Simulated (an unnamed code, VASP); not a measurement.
# MoS2 in two plane-wave programs, part 2 of 2

One calculation is typed for both programs; each brings its own data sets. How far apart do they land? The cell is taken from a series of VASP runs on this material, whose earlier steps may have relaxed, scaled or displaced it; both programs get it as it stands. Valence electrons are named where the data sets of a main pair hold unlike numbers.

VASP 6.6.1 and the unnamed code.

So far: Starting point; the unnamed code: band structure, HSE06.

**3. VASP: band structure, HSE06**

Level of this step: HSE06, no spin polarisation; plane waves and PAW (Mo_sv, S) (VASP).

The same cell, functional, mesh and smearing now go to VASP, with its own data sets.

Lines of VASP's logs that name or quote its potential files are left out.

The run reads the wave functions of an earlier VASP run, which isn't shown here.

INCAR

```
SYSTEM = MoS2
PREC = Accurate
ENCUT = 400
EDIFF = 1E-06
NELM = 100
ISMEAR = 0
SIGMA = 0.02
LREAL = .FALSE.
ALGO = Normal
LHFCALC = .TRUE.
AEXX = 0.25
GGA = PE
HFSCREEN = 0.2
LASPH = .TRUE.
NBANDS = 19
PRECFOCK = Fast
LORBIT = 11
LWAVE = .FALSE.
LCHARG = .FALSE.
KPAR = 4
ISIF = 2
```

POSCAR

```
MoS2
1.0
    3.1841259980      0.0000000000      0.0000000000
   -1.5920629990      2.7575340030      0.0000000000
    0.0000000000      0.0000000000     17.3346000000
Mo S
1 2
Direct
    0.0000000000      0.0000000000      0.0000000000
    0.3333333330      0.6666666670      0.0890605251
    0.3333333330      0.6666666670      0.9109394749
```

KPOINTS

```
Automatic mesh
0
Gamma
6 6 2
0 0 0
```

KPOINTS_OPT

```
Line mode
8
Line-mode
Reciprocal
  0.00000000   0.00000000   0.00000000 GAMMA
  0.50000000   0.00000000   0.00000000 M

  0.50000000   0.00000000   0.00000000 M
  0.33333333   0.33333333   0.00000000 K

  0.33333333   0.33333333   0.00000000 K
  0.00000000   0.00000000   0.00000000 GAMMA

  0.00000000   0.00000000   0.00000000 GAMMA
  0.00000000   0.00000000   0.50000000 A

  0.00000000   0.00000000   0.50000000 A
  0.50000000   0.00000000   0.50000000 L

  0.50000000   0.00000000   0.50000000 L
  0.33333333   0.33333333   0.50000000 H

  0.33333333   0.33333333   0.50000000 H
  0.00000000   0.00000000   0.50000000 A

  0.50000000   0.00000000   0.50000000 L
  0.50000000   0.00000000   0.00000000 M

  0.33333333   0.33333333   0.00000000 K
  0.33333333   0.33333333   0.50000000 H
```

PAW data sets: Mo_sv and S (PBE family, release 64).

Started as:

```console
$ mpirun -np 4 vasp_std
```

Numbers of over 12 decimals in the logs are rounded to 6 here.

The program printed:

```text
[banner, memory and clock lines left out]
running    4 mpi-ranks, on    1 nodes
 distrk:  each k-point on    1 cores,    4 groups
 distr:  one band on    1 cores,    1 groups

 POSCAR found type information on POSCAR MoS
 POSCAR found :  2 types and       3 ions
 LDA part: xc-table for (Slater+PW92), standard interpolation
 found WAVECAR, reading the header
 POSCAR, INCAR and KPOINTS ok, starting setup
 FFT: planning ... GRIDC
 FFT: planning ... GRID_SOFT
 FFT: planning ... GRID
 reading WAVECAR
 the WAVECAR file was read successfully
 initial charge from wavefunction
 entering main loop
       N       E                     dE             d eps       ncg     rms          rms(c)
DAV:   1    -0.262644078244E+02   -0.26264E+02   -0.67926E-01   620   0.561E+00    0.272E+00
DAV:   2    -0.262394682665E+02    0.24940E-01   -0.14287E-01   568   0.297E+00    0.143E+00
DAV:   3    -0.262427863254E+02   -0.33181E-02   -0.83757E-03   610   0.596E-01    0.696E-01
DAV:   4    -0.262411680771E+02    0.16182E-02   -0.68154E-03   547   0.474E-01    0.339E-01
DAV:   5    -0.262412957853E+02   -0.12771E-03   -0.98863E-04   586   0.215E-01    0.183E-01
DAV:   6    -0.262412533968E+02    0.42389E-04   -0.39177E-04   590   0.128E-01    0.107E-01
DAV:   7    -0.262412665718E+02   -0.13175E-04   -0.21647E-05   595   0.408E-02    0.538E-02
DAV:   8    -0.262412729934E+02   -0.64216E-05   -0.16753E-05   633   0.263E-02    0.263E-02
DAV:   9    -0.262412781509E+02   -0.51575E-05   -0.18076E-06   513   0.998E-03    0.166E-02
DAV:  10    -0.262412825073E+02   -0.43564E-05   -0.87359E-07   484   0.566E-03    0.971E-03
DAV:  11    -0.262412856757E+02   -0.31683E-05   -0.19735E-07   385   0.371E-03    0.529E-03
DAV:  12    -0.262412884145E+02   -0.27388E-05   -0.12665E-07   446   0.215E-03    0.305E-03
DAV:  13    -0.262412901817E+02   -0.17673E-05   -0.56201E-08   372   0.131E-03    0.201E-03
DAV:  14    -0.262412918751E+02   -0.16934E-05   -0.53120E-08   398   0.102E-03    0.140E-03
DAV:  15    -0.262412929948E+02   -0.11197E-05   -0.29454E-08   350   0.729E-04    0.105E-03
DAV:  16    -0.262412939849E+02   -0.99011E-06   -0.31363E-08   379   0.593E-04
   1 F= -.26241294E+02 E0= -.26241294E+02  d E =-.249719E-27
 Start KPOINTS_OPT (optional k-point list driver)
k-point batch [1-14\72]
       N       E                     dE             ncg
DAV:   1    -0.441897409434E+04   -0.12859E+05      692
DAV:   2    -0.689764125922E+04   -0.24787E+04      706
DAV:   3    -0.707657585467E+04   -0.17893E+03      708
DAV:   4    -0.708173977010E+04   -0.51639E+01      673
DAV:   5    -0.708181370246E+04   -0.73932E-01      707
DAV:   6    -0.708181514566E+04   -0.14432E-02      742
DAV:   7    -0.708181518497E+04   -0.39307E-04      721
DAV:   8    -0.708181518645E+04   -0.14848E-05      638
DAV:   9    -0.708181518656E+04   -0.10675E-06      470
[...]
k-point batch [71-72\72]
       N       E                     dE             ncg
DAV:   1     0.100892862766E+05   -0.26145E+04      108
DAV:   2     0.978654782297E+04   -0.30274E+03      104
DAV:   3     0.976760638130E+04   -0.18941E+02      101
DAV:   4     0.976703747839E+04   -0.56890E+00       98
DAV:   5     0.976703133147E+04   -0.61469E-02       98
DAV:   6     0.976703120889E+04   -0.12259E-03       98
DAV:   7     0.976703120502E+04   -0.38671E-05       98
DAV:   8     0.976703120489E+04   -0.12667E-06       58
```

From OUTCAR (step 3):

```text
ion  position               nearest neighbor table
   1  0.000  0.000  0.000-   2 2.40   3 2.40   2 2.40   3 2.40   2 2.40   3 2.40
   2  0.333  0.667  0.089-   1 2.40   1 2.40   1 2.40
   3  0.333  0.667  0.911-   1 2.40   1 2.40   1 2.40

  LATTYP: Found a hexagonal cell.
 ALAT       =     3.1841259980
 C/A-ratio  =     5.4440684856

 Subroutine GETGRP returns: Found 12 space group operations
 (whereof 12 operations were pure point group operations)

The static configuration has the point symmetry D_3h.

 Found     14 irreducible k-points:

   k-points           NKPTS =     14   k-points in BZ     NKDIM =     72   number of bands    NBANDS=     19

   dimension x,y,z NGX =    24 NGY =   24 NGZ =  120
   dimension x,y,z NGXF=    48 NGYF=   48 NGZF=  240

   ENCUT  =  400.0 eV  29.40 Ry    5.42 a.u.   5.19  5.19 28.27*2*pi/ulx,y,z

   NELECT =      26.0000    total number of electrons

 k-points in reciprocal lattice and weights: Automatic mesh
   0.00000000  0.00000000  0.00000000       0.014
   0.16666667  0.00000000  0.00000000       0.083
   0.33333333  0.00000000  0.00000000       0.083
   0.50000000 -0.00000000  0.00000000       0.042
   0.16666667  0.16666667  0.00000000       0.083
   0.33333333  0.16666667  0.00000000       0.167
   0.33333333  0.33333333  0.00000000       0.028
   0.00000000  0.00000000  0.50000000       0.014
   0.16666667  0.00000000  0.50000000       0.083
[...]
0.33333333  0.16666667  0.50000000       0.167
   0.33333333  0.33333333  0.50000000       0.028

  exchange ACFDT corr.  =         0.00000000  see jH, gK, PRB 81, 115126

 average (electrostatic) potential at core
       1 -77.8777       2 -89.2244       3 -89.2244

 E-fermi :  -1.6956

 k-point     1 :       0.0000    0.0000    0.0000
  band No.  band energies     occupation
    ...
      9      -5.0067      2.00000
     10      -3.9114      2.00000
     11      -3.6495      2.00000
     12      -3.6495      2.00000
     13      -1.8446      2.00000
     14       1.6554      0.00000
     15       1.6554      0.00000
     16       1.9498      0.00000
     17       1.9498      0.00000
     18       4.1526      0.00000
    ...

 k-point     2 :       0.1667    0.0000    0.0000
  band No.  band energies     occupation
    ...
      9      -5.2032      2.00000
     10      -4.5454      2.00000
     11      -4.2683      2.00000
     12      -3.1800      2.00000
     13      -2.2085      2.00000
     14       1.1797      0.00000
     15       1.4871      0.00000
     16       1.5015      0.00000
     17       2.3405      0.00000
     18       4.7479      0.00000
    ...

 k-point     3 :       0.3333    0.0000    0.0000
  band No.  band energies     occupation
    ...
      9      -6.3939      2.00000
     10      -5.1780      2.00000
     11      -3.7722      2.00000
     12      -3.5860      2.00000
     13      -3.0016      2.00000
     14       1.0154      0.00000
     15       1.1880      0.00000
     16       2.4087      0.00000
     17       3.2096      0.00000
     18       6.0503      0.00000
    ...

  Total       -1.3618989     -1.3618989     -0.6513075      0.0000000     -0.0000000      0.0000000
  in kB      -14.3360832    -14.3360832     -6.8560140      0.0000000     -0.0000000      0.0000000
  external PRESSURE =     -11.8427268 kB  Pullay stress =       0.0000000 kB

  energy-cutoff  :      400.00
  volume of cell :      152.20
      direct lattice vectors                 reciprocal lattice vectors
     3.184125998  0.000000000  0.000000000     0.314057924  0.181321427  0.000000000
    -1.592062999  2.757534003  0.000000000     0.000000000  0.362642854  0.000000000
     0.000000000  0.000000000 17.334600000     0.000000000  0.000000000  0.057688092

 POSITION                                       TOTAL-FORCE (eV/Angst)
 -----------------------------------------------------------------------------------
      0.00000      0.00000      0.00000        -0.000000      0.000000      0.000000
     -0.00000      1.83836      1.54383         0.000000     -0.000000     -0.170834
     -0.00000      1.83836     15.79077         0.000000     -0.000000      0.170834
 -----------------------------------------------------------------------------------
    total drift:                                0.000000     -0.000000      0.000002

  FREE ENERGIE OF THE ION-ELECTRON SYSTEM (eV)
  ---------------------------------------------------
  free  energy   TOTEN  =       -26.2412939849 eV

  energy  without entropy=      -26.2412939849  energy(sigma->0) =      -26.24129398

 total charge
# of ion       s       p       d       tot
------------------------------------------
    1        2.293   6.233   3.892  12.418
    2        1.357   2.353   0.000   3.710
    3        1.357   2.353   0.000   3.710
--------------------------------------------------
tot          5.008  10.939   3.892  19.838

[... 3 further parts left out ...]
```

This run has no spin polarisation, so a moment on Mo, if there is one, isn't seen. The k-mesh is coarse for exact exchange; levels may shift by about 0.1 eV on a finer one. The PAW data sets were made with PBE, which is usual practice but a small mismatch for other functionals.

**4. Differences**

Known differences besides the potentials themselves: exact exchange at q = 0 is treated differently, which shows on coarse meshes; VASP keeps PBE cores, the unnamed code makes them for the functional; the cutoff is 420 eV in the unnamed code and 400 eV in VASP; VASP takes a coarser grid for exact exchange (PRECFOCK = Fast). Total energies have different zeros and are not compared.

Compared:

```
                     quantity  unnamed  VASP  difference
               pressure (GPa)   -1.01  -1.18       +0.17
gap over the path points (eV)   2.059  2.075      -0.015
```

Forces (eV/Å; atoms numbered as in POSCAR):

| atom | unnamed code x, y, z | VASP x, y, z |
| --- | --- | --- |
| Mo1 | 0.000, 0.000, 0.000 | 0.000, 0.000, 0.000 |
| S2 | 0.000, 0.000, -0.143 | 0.000, 0.000, -0.171 |
| S3 | 0.000, 0.000, 0.143 | 0.000, 0.000, 0.171 |

Levels at points of the path, from each program's valence-band top (eV; 4 filled, then empty):

```
k (reciprocal lattice)                                 unnamed                                    VASP
     0.000 0.000 0.000   -2.07 -1.82 -1.82 0.00 3.50 3.50 3.79   -2.07 -1.80 -1.80 0.00 3.50 3.50 3.79
     0.429 0.000 0.000  -3.64 -2.15 -1.38 -0.95 2.84 3.33 4.67  -3.63 -2.16 -1.37 -0.95 2.85 3.34 4.70
     0.405 0.190 0.000  -3.59 -3.08 -2.26 -0.38 2.56 3.90 4.28  -3.58 -3.08 -2.27 -0.37 2.57 3.92 4.28
     0.333 0.333 0.000  -4.18 -3.31 -2.54 -0.05 2.06 3.94 4.39  -4.19 -3.31 -2.55 -0.04 2.07 3.94 4.40
     0.190 0.190 0.000  -3.81 -2.56 -1.45 -1.00 2.63 3.19 3.62  -3.80 -2.55 -1.46 -0.99 2.64 3.20 3.63
     0.000 0.000 0.071   -2.07 -1.82 -1.82 0.00 3.50 3.50 3.79   -2.07 -1.80 -1.80 0.00 3.50 3.50 3.79
     0.000 0.000 0.500   -2.07 -1.82 -1.82 0.00 3.50 3.50 3.79   -2.07 -1.80 -1.80 0.00 3.50 3.50 3.79
     0.429 0.000 0.500  -3.64 -2.15 -1.38 -0.95 2.84 3.33 4.67  -3.63 -2.16 -1.37 -0.95 2.85 3.34 4.70
     0.381 0.238 0.500  -3.63 -3.48 -2.36 -0.25 2.34 4.08 4.13  -3.63 -3.48 -2.37 -0.24 2.35 4.08 4.14
     0.190 0.190 0.500  -3.81 -2.56 -1.45 -1.00 2.63 3.19 3.62  -3.80 -2.55 -1.46 -0.99 2.64 3.20 3.63
```

The forces differ by 13 meV/Å r.m.s., which is 16.0 % of the r.m.s. force of 0.081 eV/Å (both taken over all components). Among the levels compared at these points, filled levels agree within 14 meV and empty ones within 22 meV.

**5. Further runs**

Further runs change the set-up of one program: the unnamed code's method, potentials or start, or VASP's data sets, cutoff or form of LDA. The table gives the unnamed code less VASP for each quantity, since a change that brings one quantity closer may part another.

```csv
run,r.m.s. force difference (meV/Å),pressure (GPa),gap over the path points (eV)
as above,13,0.17,-0.015
cores kept as stored,7.7,0.14,-0.016
The unnamed code's larger PAW set (cutoff 640 eV),12,0.17,-0.012
```

Wall times of the further runs, in the table's order: the unnamed code 91 s and the unnamed code 7 min, on 4 threads of Arm Neoverse V1, shared host.

**6. Summary of results**

```json
{"r.m.s. force difference (band structure, HSE06)": "13 meV/Å"}
```

The r.m.s. force difference is 13 meV/Å (band structure, HSE06), beyond the 12 meV/Å picked in this series as the mark of a large difference. Band structure, HSE06, cores kept as stored: r.m.s. force difference goes from 13 to 7.7 meV/Å. 1 further pair of this series is not shown here. Such differences can come from data sets, numerical settings and the points named under the comparisons, not from the functional's error against experiment.

[Lines on the potential files, build, host, timing and source positions are cut from VASP's logs without a mark.]

[Logs are printed without paths, hosts, clocks, repeated set-up lines and the standing remarks that a program may print on its own settings, such as how far it seeks lower states.]

[Hosts, paths, dates, database ids (printed as entryN), source tags and the programs' standing remarks are cut or masked in the printed files.]

[VASP runs that did not converge can be left out without a line of their own.]
